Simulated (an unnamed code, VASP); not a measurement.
# Cross-check of WO2 between VASP and the unnamed code, part 2 of 3

Aim: how closely do two programs agree when they are given the same cell, functional and k mesh? The cell is taken from a series of runs on this material, whose earlier steps may have relaxed, scaled, displaced or heated it; both programs get it as it stands.

VASP 6.6.1 and the unnamed code.

So far: Starting point; the unnamed code: zone-centre phonons, LDA.

## Step 3: VASP: zone-centre phonons, LDA

Level of this step: LDA, no spin polarisation; plane waves and PAW (W, O) (VASP).

The same cell, functional (in two slightly different forms), mesh and smearing now go to VASP, with its own data sets.

Lines of VASP's logs that name or quote its potential files are left out.

INCAR reads:

```
SYSTEM = WO2
PREC = Accurate
ENCUT = 600
EDIFF = 1E-08
NELM = 120
ISMEAR = 1
SIGMA = 0.2
LREAL = .FALSE.
ALGO = Normal
GGA = CA
NBANDS = 15
LASPH = .TRUE.
LORBIT = 11
LWAVE = .FALSE.
LCHARG = .FALSE.
ISIF = 2
LDIPOL = .TRUE.
IDIPOL = 3
DIPOL = 0.5 0.5 0.353
LVHAR = .TRUE.
IBRION = 8
GGA_COMPAT = .FALSE.
NELMDL = -8
KPAR = 2
```

POSCAR reads:

```
WO2
1.0
    2.7689206997      0.0000000000      0.0000000000
   -1.3844603499      2.4721192442      0.0000000000
    0.0000000000      0.0000000000     28.3080000000
W O
1 2
Direct
    0.0000000000      0.0000000000      0.3532570298
    0.3251933096      0.6503866192      0.3959157897
    0.6748066904      0.3496133808      0.3105982699
```

KPOINTS reads:

```
Automatic mesh
0
Gamma
18 18 1
0 0 0
```

PAW data sets: W and O (LDA family, release 64).

Launch:

```console
mpirun -np 2 vasp_std
```

The program printed:

```text
[banner, memory and clock lines left out]
running    2 mpi-ranks, on    1 nodes
 distrk:  each k-point on    1 cores,    2 groups
 distr:  one band on    1 cores,    1 groups

 POSCAR found type information on POSCAR W O
 POSCAR found :  2 types and       3 ions
 LDA part: xc-table for (Slater(with rela. corr.)+CA(PZ))
 , standard interpolation
 POSCAR, INCAR and KPOINTS ok, starting setup
 FFT: planning ... GRIDC
 FFT: planning ... GRID_SOFT
 FFT: planning ... GRID
 WAVECAR not read
 entering main loop
       N       E                     dE             d eps       ncg     rms          rms(c)
DAV:   1     0.176088134088E+03    0.17609E+03   -0.70653E+03  2746   0.985E+02
DAV:   2    -0.127801020444E+02   -0.18887E+03   -0.17434E+03  4892   0.218E+02
DAV:   3    -0.346076109076E+02   -0.21828E+02   -0.21600E+02  3787   0.968E+01
DAV:   4    -0.349703847772E+02   -0.36277E+00   -0.36024E+00  3635   0.144E+01
DAV:   5    -0.349754053794E+02   -0.50206E-02   -0.49754E-02  3710   0.149E+00
DAV:   6    -0.349754954970E+02   -0.90118E-04   -0.90098E-04  3682   0.199E-01
DAV:   7    -0.349754981447E+02   -0.26477E-05   -0.26482E-05  3864   0.281E-02
DAV:   8    -0.349754982468E+02   -0.10212E-06   -0.10192E-06  3724   0.485E-03    0.405E+01
DAV:   9    -0.309070187915E+02    0.40685E+01   -0.17156E+01  3752   0.378E+01    0.136E+01
DAV:  10    -0.306836963160E+02    0.22332E+00   -0.39811E+00  3465   0.202E+01    0.137E+01
DAV:  11    -0.303854018429E+02    0.29829E+00   -0.68209E-01  3724   0.893E+00    0.389E+00
DAV:  12    -0.303754706466E+02    0.99312E-02   -0.64991E-02  3381   0.253E+00    0.957E-01
DAV:  13    -0.303755946414E+02   -0.12399E-03   -0.19205E-03  3878   0.372E-01    0.488E-01
DAV:  14    -0.303755227904E+02    0.71851E-04   -0.71774E-04  2933   0.224E-01    0.249E-01
[...]
DAV:  21    -0.303756286268E+02   -0.27481E-05   -0.69153E-08  3948   0.141E-03    0.554E-04
DAV:  22    -0.303756295175E+02   -0.89071E-06   -0.13536E-08  3154   0.550E-04    0.489E-04
DAV:  23    -0.303756302571E+02   -0.73954E-06   -0.13170E-08  3128   0.415E-04    0.622E-04
DAV:  24    -0.303756307792E+02   -0.52217E-06   -0.12924E-08  3119   0.391E-04    0.125E-04
DAV:  25    -0.303756310093E+02   -0.23003E-06   -0.50802E-09  2966   0.245E-04    0.156E-05
DAV:  26    -0.303756310419E+02   -0.32669E-07   -0.43555E-10  2905   0.110E-04    0.200E-05
DAV:  27    -0.303756310665E+02   -0.24620E-07   -0.11692E-10  2415   0.733E-05    0.483E-05
DAV:  28    -0.303756310742E+02   -0.76291E-08    0.18165E-11  2674   0.337E-05
   1 F= -.30375631E+02 E0= -.30374879E+02  d E =-.225685E-02
 Linear response reoptimize wavefunctions to high precision
DAV:   1    -0.303756310809E+02   -0.67707E-08    0.24119E-11  2667   0.305E-05
DAV:   2    -0.303756310810E+02   -0.39108E-10    0.38762E-11  3045   0.634E-06
 Linear response DOF=           6
 Linear response progress:
  Degree of freedom:   1/  6
       N       E                     dE             d eps       ncg     rms          rms(c)
RMM:   2    -0.104998968023E+00    0.50011E-02   -0.44601E-03  4274   0.483E-01    0.171E-01
RMM:   3    -0.104370149395E+00    0.62882E-03   -0.29705E-04  4192   0.104E-01    0.974E-02
RMM:   4    -0.104188696549E+00    0.18145E-03   -0.43695E-04  4241   0.127E-01    0.122E-02
RMM:   5    -0.104241793884E+00   -0.53097E-04   -0.36106E-06  4581   0.128E-02    0.266E-03
RMM:   6    -0.104240673935E+00    0.11199E-05   -0.48766E-07  4528   0.397E-03    0.322E-04
RMM:   7    -0.104240422524E+00    0.25141E-06   -0.23101E-08  4845   0.581E-04    0.185E-04
RMM:   8    -0.104240298320E+00    0.12420E-06   -0.18502E-09  4765   0.191E-04    0.296E-05
RMM:   9    -0.104240334097E+00   -0.35777E-07   -0.89013E-09  4949   0.398E-05    0.109E-05
RMM:  10    -0.104240361558E+00   -0.27461E-07    0.34054E-08  4846   0.188E-05    0.114E-06
RMM:  11    -0.104240364042E+00   -0.24833E-08    0.87347E-09  4834   0.715E-06    0.529E-07
 first order change of Fermi-energy  -0.25411E-03
 force on displaced ion       1 direction 1 : -15.289   0.000   0.000
 Linear response progress:
  Degree of freedom:   2/  6
       N       E                     dE             d eps       ncg     rms          rms(c)
RMM:   1    -0.110011097196E+00   -0.11001E+00   -0.89031E-02  6134   0.211E+00
RMM:   2    -0.104831180221E+00    0.51799E-02   -0.46571E-03  4326   0.495E-01    0.180E-01
RMM:   3    -0.104383568943E+00    0.44761E-03   -0.25704E-04  4298   0.970E-02    0.104E-01
RMM:   4    -0.104358814564E+00    0.24754E-04   -0.33204E-04  4438   0.116E-01    0.204E-02
RMM:   5    -0.104374911288E+00   -0.16097E-04   -0.12267E-05  4689   0.229E-02    0.854E-03
RMM:   6    -0.104421512610E+00   -0.46601E-04   -0.80981E-07  4559   0.623E-03    0.105E-03
RMM:   7    -0.104420375426E+00    0.11372E-05   -0.42877E-08  4646   0.144E-03    0.203E-04
RMM:   8    -0.104419760269E+00    0.61516E-06   -0.10462E-08  4878   0.370E-04    0.877E-05
RMM:   9    -0.104419654553E+00    0.10572E-06    0.66993E-09  4911   0.103E-04    0.254E-05
RMM:  10    -0.104419679195E+00   -0.24642E-07    0.22170E-09  4888   0.571E-05    0.175E-05
RMM:  11    -0.104419670445E+00    0.87498E-08   -0.53673E-10  4932   0.806E-05    0.863E-06
 first order change of Fermi-energy   0.14086E-02
 force on displaced ion       1 direction 2 :   0.000 -13.740  -0.424
 Linear response progress:
[...]
RMM:  12    -0.150309208581E+00    0.19839E-05    0.17397E-07  5102   0.145E-03    0.189E-04
RMM:  13    -0.150306001800E+00    0.32068E-05    0.42280E-07  5115   0.749E-04    0.134E-04
RMM:  14    -0.150298522188E+00    0.74796E-05   -0.44753E-07  5195   0.824E-04    0.619E-05
RMM:  15    -0.150295325356E+00    0.31968E-05   -0.19038E-07  4974   0.315E-04    0.305E-05
RMM:  16    -0.150292941326E+00    0.23840E-05   -0.94355E-08  5073   0.241E-04    0.150E-05
RMM:  17    -0.150291916421E+00    0.10249E-05   -0.12949E-07  5074   0.171E-04    0.467E-06
RMM:  18    -0.150291799054E+00    0.11737E-06   -0.48399E-08  5026   0.580E-05    0.300E-06
RMM:  19    -0.150291748326E+00    0.50728E-07   -0.29602E-08  5010   0.387E-05    0.121E-06
RMM:  20    -0.150291800416E+00   -0.52089E-07   -0.13567E-08  4694   0.155E-05    0.130E-06
RMM:  21    -0.150291862705E+00   -0.62289E-07   -0.89014E-09  5004   0.114E-05    0.962E-07
RMM:  22    -0.150291949233E+00   -0.86528E-07   -0.22478E-09  4778   0.987E-06    0.248E-07
RMM:  23    -0.150291966656E+00   -0.17423E-07   -0.54112E-10  4904   0.737E-06    0.115E-07
RMM:  24    -0.150291977978E+00   -0.11322E-07   -0.62223E-10  4851   0.697E-06    0.122E-07
RMM:  25    -0.150291977582E+00    0.39551E-09   -0.12151E-09  4723   0.668E-06    0.654E-08
 first order change of Fermi-energy   0.14861E+00
 force on displaced ion       1 direction 3 :   0.000  -0.397 -34.637
 Linear response progress:
  Degree of freedom:   4/  6
       N       E                     dE             d eps       ncg     rms          rms(c)
RMM:   1    -0.349241627311E+00   -0.34924E+00    0.28412E-01 10126   0.433E+00
RMM:   2    -0.343493662195E+00    0.57480E-02   -0.71965E-03  7427   0.669E-01    0.259E-01
RMM:   3    -0.344655909368E+00   -0.11622E-02   -0.46804E-04  7132   0.144E-01    0.147E-01
RMM:   4    -0.346278845678E+00   -0.16229E-02   -0.29942E-04  6638   0.125E-01    0.171E-02
RMM:   5    -0.346161864834E+00    0.11698E-03   -0.13517E-05  8279   0.254E-02    0.361E-03
RMM:   6    -0.346111144412E+00    0.50720E-04   -0.78849E-07  7704   0.612E-03    0.128E-03
RMM:   7    -0.346105417508E+00    0.57269E-05   -0.74933E-08  8581   0.175E-03    0.727E-04
RMM:   8    -0.346104299639E+00    0.11179E-05    0.52897E-11  8895   0.498E-04    0.204E-04
RMM:   9    -0.346104164443E+00    0.13520E-06   -0.72145E-09  8634   0.127E-04    0.340E-05
RMM:  10    -0.346104188483E+00   -0.24040E-07    0.35180E-08  8887   0.338E-05    0.121E-05
RMM:  11    -0.346104171168E+00    0.17315E-07   -0.92282E-09  9088   0.156E-05    0.477E-06
RMM:  12    -0.346104168850E+00    0.23177E-08    0.25833E-11  8804   0.101E-05    0.160E-06
 first order change of Fermi-energy   0.15127E-03
 force on displaced ion       2 direction 1 :  -9.100  -0.081   0.046
 Linear response progress:
  Degree of freedom:   5/  6
       N       E                     dE             d eps       ncg     rms          rms(c)
RMM:   1    -0.350565432957E+00   -0.35057E+00    0.29500E-01  5698   0.434E+00
RMM:   2    -0.345003550502E+00    0.55619E-02   -0.74163E-03  4186   0.686E-01    0.277E-01
RMM:   3    -0.346127908076E+00   -0.11244E-02   -0.48464E-04  4004   0.148E-01    0.159E-01
RMM:   4    -0.347754320763E+00   -0.16264E-02   -0.32681E-04  3845   0.131E-01    0.195E-02
RMM:   5    -0.347694295926E+00    0.60025E-04   -0.17871E-05  4771   0.290E-02    0.110E-02
RMM:   6    -0.347594696169E+00    0.99600E-04   -0.38441E-06  4341   0.133E-02    0.195E-03
RMM:   7    -0.347571874089E+00    0.22822E-04   -0.18606E-07  4653   0.311E-03    0.793E-04
RMM:   8    -0.347570155824E+00    0.17183E-05   -0.23630E-08  4869   0.750E-04    0.388E-04
RMM:   9    -0.347570673141E+00   -0.51732E-06   -0.28270E-09  4897   0.307E-04    0.637E-05
RMM:  10    -0.347570585708E+00    0.87434E-07    0.55801E-10  4818   0.673E-05    0.288E-05
RMM:  11    -0.347570592502E+00   -0.67943E-08   -0.23896E-09  4966   0.532E-05    0.103E-05
 first order change of Fermi-energy  -0.39244E+00
 force on displaced ion       2 direction 2 :   0.000  -9.362  -0.444
 Linear response progress:
  Degree of freedom:   6/  6
       N       E                     dE             d eps       ncg     rms          rms(c)
RMM:   1    -0.427703470726E+00   -0.42770E+00    0.28946E-01  6752   0.479E+00
RMM:   2    -0.391268174776E+00    0.36435E-01   -0.17908E-02  4649   0.112E+00    0.705E-01
RMM:   3    -0.390770702954E+00    0.49747E-03   -0.13182E-02  4522   0.707E-01    0.467E-01
RMM:   4    -0.389453529560E+00    0.13172E-02   -0.45310E-03  4564   0.445E-01    0.287E-01
RMM:   5    -0.390222502879E+00   -0.76897E-03   -0.50362E-04  4607   0.140E-01    0.271E-02
RMM:   6    -0.390066330341E+00    0.15617E-03   -0.38534E-05  4652   0.381E-02    0.151E-02
RMM:   7    -0.390022007166E+00    0.44323E-04   -0.85526E-06  4695   0.203E-02    0.296E-03
RMM:   8    -0.390040492302E+00   -0.18485E-04   -0.78367E-07  4546   0.465E-03    0.165E-03
RMM:   9    -0.390090510720E+00   -0.50018E-04   -0.28955E-06  4843   0.720E-03    0.765E-04
RMM:  10    -0.390109404996E+00   -0.18894E-04   -0.11051E-06  5048   0.395E-03    0.417E-04
RMM:  11    -0.390108852028E+00    0.55297E-06   -0.33200E-07  4958   0.182E-03    0.263E-04
RMM:  12    -0.390104121990E+00    0.47300E-05   -0.17911E-07  5191   0.126E-03    0.113E-04
RMM:  13    -0.390098559303E+00    0.55627E-05   -0.44390E-08  5186   0.711E-04    0.541E-05
RMM:  14    -0.390094349963E+00    0.42093E-05   -0.24211E-08  5166   0.351E-04    0.392E-05
RMM:  15    -0.390090675420E+00    0.36745E-05   -0.23056E-08  5118   0.265E-04    0.151E-05
RMM:  16    -0.390089332600E+00    0.13428E-05   -0.23891E-08  4995   0.134E-04    0.844E-06
RMM:  17    -0.390088822222E+00    0.51038E-06    0.89891E-09  5030   0.698E-05    0.420E-06
RMM:  18    -0.390088604144E+00    0.21808E-06    0.23290E-09  5038   0.617E-05    0.238E-06
RMM:  19    -0.390088616109E+00   -0.11964E-07    0.63812E-09  4952   0.274E-05    0.162E-06
RMM:  20    -0.390088664916E+00   -0.48808E-07    0.34188E-09  4837   0.228E-05    0.781E-07
RMM:  21    -0.390088727674E+00   -0.62758E-07    0.62615E-09  4886   0.145E-05    0.594E-07
RMM:  22    -0.390088752263E+00   -0.24589E-07    0.33759E-09  4898   0.102E-05    0.189E-07
RMM:  23    -0.390088763272E+00   -0.11009E-07    0.42234E-09  4859   0.978E-06    0.104E-07
RMM:  24    -0.390088768272E+00   -0.50002E-08    0.36314E-09  4788   0.925E-06    0.558E-08
 first order change of Fermi-energy  -0.29620E+01
 force on displaced ion       2 direction 3 :   0.000  -0.427 -24.468
 Linear response finished
```

## A fault in the set-up: the dipole correction in a response run

The input of VASP's phonon run in step 3 combines linear response (IBRION = 8) with the dipole correction (LDIPOL). VASP doesn't warn of that, but in this version the combination can spoil the modes that move atoms along the normal. The modes show it: a free slab can be moved in any direction at no cost, so three of them must be zero, yet only two lie within 10 cm⁻¹ of zero.

The rerun leaves the dipole correction out. Changes to INCAR:

```diff
-LDIPOL = .TRUE.
-IDIPOL = 3
-DIPOL = 0.5 0.5 0.353
-LVHAR = .TRUE.
-KPAR = 2
+KPAR = 8
```

KPAR shares the k points among the ranks. Before and after:

| run | LDIPOL |
| --- | --- |
| first run | on |
| rerun | off |
| finite displacements | on |

The modes in cm⁻¹, with imaginary ones negative and each column sorted, so that a row need not be the same vibration throughout:

| no. | first run | rerun | finite displacements |
| --- | --- | --- | --- |
| 1 | -35.7 | -0.4 | -0.3 |
| 2 | -0.4 | -0.2 | -0.1 |
| 3 | -0.1 | -0.1 | -0.1 |
| 4 | 371.1 | 371.1 | 370.5 |
| 5 | 390.2 | 390.2 | 390.9 |
| 6 | 423.9 | 423.9 | 424.6 |
| 7 | 447.5 | 447.5 | 447.9 |
| 8 | 649.3 | 623.0 | 625.2 |
| 9 | 680.6 | 646.7 | 646.7 |

Finite displacements (IBRION = 6) are an independent check, and do work with the dipole correction. Row by row, the rerun and that check differ by at most 2.3 cm⁻¹. Differences are taken before rounding. The first run was on 2 MPI ranks of AMD EPYC 9R14 (Zen 4), shared host. The new runs used another build of VASP 6.6.1, on 8 MPI ranks of AMD EPYC (Zen 3) in a virtual machine, shared host.

Row by row, the first run and the rerun differ most at no. 1 (-35.7 against -0.4 cm⁻¹), no. 8 (649.3 against 623.0 cm⁻¹) and no. 9 (680.6 against 646.7 cm⁻¹). The new values replace the first ones. The other numbers above are still those of the first settings.

(Continued in part 3 of 3.)

[Lines on the potential files, build, host, timing and source positions are cut from VASP's logs without a mark.]

[Logs are printed without paths, hosts, clocks, repeated set-up lines and the standing remarks that a program may print on its own settings, such as how far it seeks lower states.]

[Hosts, paths, dates, database ids (printed as entryN), source tags and the programs' standing remarks are cut or masked in the printed files.]

[VASP runs that did not converge can be left out without a line of their own.]
